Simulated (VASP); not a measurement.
# Ir (P6_3/mmc) in VASP: relaxation of cell and atoms with r2SCAN

Aim: the relaxation of cell and atoms of Ir with r2SCAN.

All numbers are computed with VASP 6.6.1; they aren't measurements. Logs are shortened: lines on timing, memory, paths and dates and some standing lists are left out, and cuts for length are marked.

## Step 1: The cell of the first run

It takes space group P6_3/mmc (No. 194, hexagonal). The conventional cell has a = 2.724 Å, b = 2.724 Å, c = 8.860 Å, α = 90.00°, β = 90.00°, γ = 120.00°. Within 3.6 Å of Ir (site symmetry -3m) lie 12 Ir at 2.72 Å. Within 3.6 Å of Ir (site symmetry -6m2) lie 12 Ir at 2.72 Å.

This isn't the form of Ir at room conditions, which is fcc.

## Step 2: Relaxation of cell and atoms, r2SCAN

POSCAR reads:

```
Ir
1.0
    2.7236421892      0.0000000000      0.0000000000
   -1.3618210946      2.3587433266      0.0000000000
    0.0000000000      0.0000000000      8.8595350964
Ir
4
Direct
    0.0000000000      0.0000000000      0.0000000000
    0.3333333333      0.6666666667      0.2500000000
    0.0000000000      0.0000000000      0.5000000000
    0.6666666667      0.3333333333      0.7500000000
```

INCAR.step1 reads:

```
PREC = Accurate ; ENCUT = 600
ISMEAR = 0 ; SIGMA = 0.1
LREAL = F ; LASPH = T
NELM = 60 ; GGA = PE
ALGO = Normal ; EDIFF = 1E-4
LWAVE = T ; LCHARG = F
KPAR = 4
```

INCAR.step2 reads:

```
PREC = Accurate ; ENCUT = 600
EDIFF = 1E-6 ; ISMEAR = 0
SIGMA = 0.1 ; LREAL = F
LASPH = T ; NELM = 60
ALGO = Normal ; ISIF = 3
LWAVE = F ; LCHARG = F
METAGGA = R2SCAN ; LMIXTAU = T
IBRION = 2 ; NSW = 80
EDIFFG = -0.01 ; ISTART = 1
KPAR = 4
```

KPOINTS reads:

```
regular mesh
0
Gamma
  18 18 6
```

Potentials or basis: VASP PAW PBE potentials, release 64 (Ir).

On the command line:

```console
cat potpaw_PBE.64/Ir/POTCAR > POTCAR
cp INCAR.step1 INCAR
mpirun -np 4 vasp_std > vasp.out
cp INCAR.step2 INCAR
mpirun -np 4 vasp_std > vasp.out
```

OUTCAR:

```text
PREC = Accurate
   ENCUT = 600
   EDIFF = 1E-6
   ISMEAR = 0
   LREAL = F
   LASPH = T
   NELM = 60
   ISIF = 3
   METAGGA = R2SCAN
   IBRION = 2
   NSW = 80
   EDIFFG = -0.01
   ISTART = 1

 ion  position               nearest neighbor table
   1  0.000  0.000  0.000-   2 2.72   4 2.72   2 2.72   4 2.72   4 2.72   2 2.72
   2  0.333  0.667  0.250-   1 2.72   3 2.72   1 2.72   3 2.72   1 2.72   3 2.72
   3  0.000  0.000  0.500-   2 2.72   4 2.72   2 2.72   4 2.72   4 2.72   2 2.72
   4  0.667  0.333  0.750-   1 2.72   3 2.72   1 2.72   3 2.72   1 2.72   3 2.72

  LATTYP: Found a hexagonal cell.
 ALAT       =     2.7236421892
 C/A-ratio  =     3.2528263557

  Lattice vectors:

 A1 = (   2.7236421892,   0.0000000000,   0.0000000000)
 A2 = (  -1.3618210946,   2.3587433266,   0.0000000000)
 A3 = (   0.0000000000,   0.0000000000,   8.8595350964)

Analysis of symmetry for initial positions (statically):
=====================================================================
 Subroutine PRICEL returns:
 Original cell was already a primitive cell.

 Routine SETGRP: Setting up the symmetry group for a
 hexagonal supercell.

 Subroutine GETGRP returns: Found 24 space group operations
 (whereof 12 operations were pure point group operations)
 out of a pool of 24 trial point group operations.

The static configuration has the point symmetry D_3d.
 The point group associated with its full space group is D_6h.

Analysis of symmetry for dynamics (positions and initial velocities):
=====================================================================
 Subroutine PRICEL returns:
 Original cell was already a primitive cell.

 Routine SETGRP: Setting up the symmetry group for a
 hexagonal supercell.

 Subroutine GETGRP returns: Found 24 space group operations
 (whereof 12 operations were pure point group operations)
 out of a pool of 24 trial point group operations.

The dynamic configuration has the point symmetry D_3d.
 The point group associated with its full space group is D_6h.

 Subroutine INISYM returns: Found 24 space group operations
 (whereof 12 operations are pure point group operations),
 and found     1 'primitive' translations

----------------------------------------------------------------------------------------

                                     Primitive cell

  volume of cell :      56.9170

  direct lattice vectors                    reciprocal lattice vectors
     2.723642189  0.000000000  0.000000000     0.367155423  0.211977282  0.000000000
    -1.361821095  2.358743327  0.000000000     0.000000000  0.423954565  0.000000000
     0.000000000  0.000000000  8.859535096     0.000000000  0.000000000  0.112872740

  length of vectors
     2.723642189  2.723642189  8.859535096     0.423954565  0.423954565  0.112872740

  position of ions in fractional coordinates (direct lattice)
     0.000000000  0.000000000  0.000000000
     0.333333333  0.666666667  0.250000000
     0.000000000  0.000000000  0.500000000
     0.666666667  0.333333333  0.750000000

  ion indices of the primitive-cell ions
   primitive index   ion index
                 1           1
                 2           2
                 3           3
                 4           4

----------------------------------------------------------------------------------------

 KPOINTS: regular mesh

Automatic generation of k-mesh.
 Grid dimensions read from file:
 generate k-points for:   18   18    6

 Generating k-lattice:

  Cartesian coordinates                     Fractional coordinates (reciprocal lattice)
     0.020397523  0.011776516  0.000000000     0.055555556  0.000000000  0.000000000
     0.000000000  0.023553031  0.000000000     0.000000000  0.055555556  0.000000000
     0.000000000  0.000000000  0.018812123     0.000000000  0.000000000  0.166666667

  Length of vectors
     0.023553031  0.023553031  0.018812123

  Shift w.r.t. Gamma in fractional coordinates (k-lattice)
     0.000000000  0.000000000  0.000000000

 Subroutine IBZKPT returns following result:
 ===========================================

 Found    148 irreducible k-points:

 Following reciprocal coordinates:
            Coordinates               Weight
  0.000000  0.000000  0.000000      1.000000
  0.055556  0.000000  0.000000      6.000000
  0.111111  0.000000  0.000000      6.000000
  0.166667 -0.000000  0.000000      6.000000
  0.222222 -0.000000  0.000000      6.000000
  0.277778 -0.000000  0.000000      6.000000
[... 16 lines left out ...]
  0.333333  0.111111  0.000000     12.000000
  0.388889  0.111111  0.000000     12.000000
 [... further k-points ...]
   k-points           NKPTS =    148   k-points in BZ     NKDIM =    148   number of bands    NBANDS=     22
   number of dos      NEDOS =    301   number of ions     NIONS =      4
   total plane-waves  NPLWV =  41472
   dimension x,y,z NGX =    24 NGY =   24 NGZ =   72
   dimension x,y,z NGXF=    48 NGYF=   48 NGZF=  144
   ions per type =               4
   NGX,Y,Z   is equivalent  to a cutoff of  14.65, 14.65, 13.51 a.u.
   NGXF,Y,Z  is equivalent  to a cutoff of  29.30, 29.30, 27.02 a.u.
 SYSTEM =  unknown system
   PREC   = accura    normal or accurate (medium, high low for compatibility)
   ISTART =      1    job   : 0-new  1-cont  2-samecut
   ICHARG =      0    charge: 1-file 2-atom 10-const
   ISPIN  =      1    spin polarized calculation?
   LNONCOLLINEAR =      F non collinear calculations
   LSORBIT =      F    spin-orbit coupling
   LASPH  =      T    aspherical Exc in radial PAW
   ENCUT  =  600.0 eV  44.10 Ry    6.64 a.u.   5.44  5.44 17.69*2*pi/ulx,y,z
   NELM   =     60;   NELMIN=  2; NELMDL=  0     # of ELM steps
   EDIFF  = 0.1E-05   stopping-criterion for ELM
   LREAL  =      F    real-space projection
   EDIFFG = -.1E-01   stopping-criterion for IOM
   NSW    =     80    number of steps for IOM
   IBRION =      2    ionic relax: 0-MD 1-quasi-New 2-CG
   NFREE  =      1    steps in history (QN), initial steepest desc. (CG)
   ISIF   =      3    stress and relaxation
   ISYM   =      2    0-nonsym 1-usesym 2-fastsym
   POTIM  = 0.5000    time-step for ionic-motion
   TEBEG  =    0.0;   TEEND  =   0.0 temperature during run
   PSTRESS=    0.0 pullay stress
   NELECT =      36.0000    total number of electrons
   NUPDOWN=      -1.0000    fix difference up-down
   EMIN   =  10.00;   EMAX   =-10.00  energy-range for DOS
   EFERMI =   0.00;   METHOD = LEGACY
   ISMEAR =     0;   SIGMA  =   0.10  broadening in eV -4-tet -1-fermi 0-gaus
   EFERMI_NEDOS =   21; number of points for ismear=-14 and -15
   IALGO  =     38    algorithm
   IMIX   =      4    mixing-type and parameters
     AMIX     =   0.40;   BMIX     =  1.00
     AMIX_MAG =   1.60;   BMIX_MAG =  1.00
  volume/ion in A,a.u.               =      14.23        96.02
  Fermi-wavevector in a.u.,A,eV,Ry     =   1.405276  2.655587 26.868812  1.974802
  Thomas-Fermi vector in A             =   2.527754
   LORBIT       =      0    0 simple, 1 ext, 2 COOP (PROOUT), +10 PAW based schemes
   METAGGA = R2SCAN    functional components
   LHFCALC =     F    Hartree Fock is set to
   AEXX    =    0.0000 exact exchange contribution
   IVDW    =     0    specifies the selected vdW correction
   LEPSILON=     F    determine dielectric tensor
   LRPA    =     F    only Hartree local field effects (RPA)
 conjugate gradient relaxation of ions
 non-spin polarized calculation
 Gauss-broadening in eV      SIGMA  =   0.10
  energy-cutoff  :      600.00
  volume of cell :       56.92
 maximum number of plane-waves:      1943
 NGX is ok and might be reduce to    24
   NGX = 11   NGY = 11   NGZ = 35

--------------------------------------- Ionic step        1  -------------------------------------------

 number of electron      36.0000000 magnetization

 Free energy of the ion-electron system (eV)
  ---------------------------------------------------
  ext. energy  EPLUGINS =         0.00000000
  ---------------------------------------------------
  free energy    TOTEN  =      -209.31359208 eV

  energy without entropy =     -209.29527764  energy(sigma->0) =     -209.30443486

 E-fermi :  10.1092     XC(G=0): -15.2922

 val. band max:       10.1055421691   @ k =   0.1667   0.0556   0.0000
 cond. band min:      10.1118862519   @ k =   0.2778   0.1111   0.1667
 fundamental gap:      0.0063440828
 Fermi energy:        10.1092361323

 k-point     1 :       0.0000    0.0000    0.0000
  band No.  band energies     occupation
      1      -1.3914      2.00000
      2       0.8963      2.00000
      3       0.9373      2.00000
      4       1.7312      2.00000
      5       5.5977      2.00000
      6       5.6438      2.00000
[... 14 lines left out ...]
     21       9.7269      2.00000
     22       9.7269      2.00000
[... 711 lines left out ...]
 POSITION                                       TOTAL-FORCE (eV/Angst)
 -----------------------------------------------------------------------------------
     -0.00000      0.00000      8.91056         0.000000      0.000000     -0.000000
     -0.00000      1.57284      2.22764         0.000000      0.000000     -0.000000
     -0.00000      0.00000      4.45528         0.000000     -0.000000     -0.000000
      1.36212      0.78642      6.68292        -0.000000     -0.000000      0.000000
 -----------------------------------------------------------------------------------
    total drift:                               -0.000000      0.000000      0.000000

  FREE ENERGIE OF THE ION-ELECTRON SYSTEM (eV)
  ---------------------------------------------------
  free  energy   TOTEN  =      -209.3170599049 eV

  energy  without entropy=     -209.2982564206  energy(sigma->0) =     -209.30765816

--------------------------------------- Ionic step        5  -------------------------------------------

 number of electron      36.0000000 magnetization

 Free energy of the ion-electron system (eV)
  ---------------------------------------------------
  ext. energy  EPLUGINS =         0.00000000
  ---------------------------------------------------
  free energy    TOTEN  =      -209.31722159 eV

  energy without entropy =     -209.29847758  energy(sigma->0) =     -209.30784959

 E-fermi :   9.9942     XC(G=0): -15.2470

 val. band max:        9.9936008378   @ k =   0.3889   0.0000   0.3333
 cond. band min:       9.9967886591   @ k =   0.3889   0.2222   0.1667
 fundamental gap:      0.0031878213
 Fermi energy:         9.9942383743

 k-point     1 :       0.0000    0.0000    0.0000
  band No.  band energies     occupation
      1      -1.4317      2.00000
      2       0.8293      2.00000
      3       0.8690      2.00000
      4       1.6805      2.00000
      5       5.5121      2.00000
      6       5.5565      2.00000
[... 14 lines left out ...]
     21       9.6150      2.00000
     22       9.6150      2.00000
[... 597 lines left out ...]
 POSITION                                       TOTAL-FORCE (eV/Angst)
 -----------------------------------------------------------------------------------
      0.00000      0.00000      0.00000        -0.000000      0.000000      0.000000
     -0.00000      1.57389      2.22542         0.000000      0.000000     -0.000000
     -0.00000      0.00000      4.45083        -0.000000     -0.000000      0.000000
      1.36303      0.78695      6.67625        -0.000000     -0.000000      0.000000
 -----------------------------------------------------------------------------------
    total drift:                               -0.000000      0.000000      0.000000

  FREE ENERGIE OF THE ION-ELECTRON SYSTEM (eV)
  ---------------------------------------------------
  free  energy   TOTEN  =      -209.3172215934 eV

  energy  without entropy=     -209.2984775805  energy(sigma->0) =     -209.30784959

 reached required accuracy - stopping structural energy minimisation
```

It took 20 min on 4 MPI ranks of Oxide Virtual Turin-like, shared host; peak memory 0.33 GiB.

Results:

```
Free energy                           : -209.3172 eV
Relaxed volume                        : 14.32 Å³/atom
Relaxed cell                          : a = 2.726 Å, b = 2.726 Å, c = 8.902 Å, α = 90.00°, β = 90.00°, γ = 120.00°
Space group after relaxing (to 0.1 Å) : P6_3/mmc (No. 194)
Energy gained by relaxing             : 0.9 meV/atom
Ionic steps                           : 5
Pressure after relaxing               : 0.0 GPa
```

The path:
| step | energy change (eV) | largest force (eV/Å) | pressure (GPa) | volume (Å³) |
| --- | --- | --- | --- | --- |
| 1 | 0.0000 | 0.0000 | 2.50 | 56.92 |
| 2 | 0.0397 | 0.0000 | -8.96 | 58.76 |
| 3 | -0.0034 | 0.0000 | -0.17 | 57.31 |
| 4 | -0.0035 | 0.0000 | 0.12 | 57.27 |
| 5 | -0.0036 | 0.0000 | 0.00 | 57.29 |

Final structure:
```
CELL_PARAMETERS angstrom
2.72606 0.00000 0.00000
-1.36303 2.36084 0.00000
0.00000 0.00000 8.90167
ATOMIC_POSITIONS crystal
Ir 0.00000 0.00000 0.00000
Ir 0.33333 0.66667 0.25000
Ir 0.00000 0.00000 0.50000
Ir 0.66667 0.33333 0.75000
```

Levels at points of the mesh, in eV from the Fermi level:
| k point | band 15 | band 16 | band 17 | band 18 | band 19 | band 20 | band 21 | band 22 |
| --- | --- | --- | --- | --- | --- | --- | --- | --- |
| (0.00, 0.00, 0.00) | -3.37 | -1.88 | -1.88 | -1.09 | -1.09 | -0.71 | -0.38 | -0.38 |
| (0.50, 0.00, 0.00) | 0.83 | 0.88 | 0.91 | 0.93 | 1.03 | 1.28 | 1.31 | 1.34 |
| (0.00, 0.00, 0.50) | -2.71 | -2.71 | -1.46 | -1.46 | -1.46 | -1.46 | 0.20 | 0.20 |
| (0.50, 0.00, 0.50) | -0.11 | -0.11 | 0.93 | 0.93 | 1.25 | 1.25 | 2.76 | 2.76 |

Caveat: the highest band isn't always empty, so the run may have too few bands; the PAW data sets were made with another functional, which shifts forces and pressure a little; spin-orbit coupling is left out, which moves the levels of the heavy elements.

Follow-up:

There is a warning in the output of the VASP run above:

```
Your highest band is occupied at some k-points! Unless you are
performing a calculation for an insulator or semiconductor, without
unoccupied bands, you have included TOO FEW BANDS!! Please increase
the parameter NBANDS in file INCAR to ensure that the highest band
is unoccupied at all k-points. It is always recommended to include
a few unoccupied bands to accelerate the convergence of
molecular-dynamics runs (even for insulators or semiconductors),
since the presence of unoccupied bands improves wavefunction
prediction and helps to suppress 'band-crossings'.
```

With 22 bands the highest one wasn't always empty. A run without an empty band can't tell whether further states should be occupied, and if they should, its results are off.

The run was repeated with this line in the INCAR, and nothing else changed:

```
NBANDS = 31
```

The warning no longer appears.

|  | first run | second run |
| --- | --- | --- |
| energy per atom, σ → 0 (eV) | -52.3270 | -52.3270 |
| relaxed volume per atom (Å³) | 14.32 | 14.32 |
| relaxed length of the first cell vector (Å) | 2.726 | 2.726 |
| relaxed length of the third cell vector (Å) | 8.902 | 8.902 |

Here the values hardly move, which could only be known by checking.

Both runs used VASP 6.6.1, the later one in a build with local bug fixes. The second took 36 min on one core of an Intel Xeon 6975P-C, on a shared host.
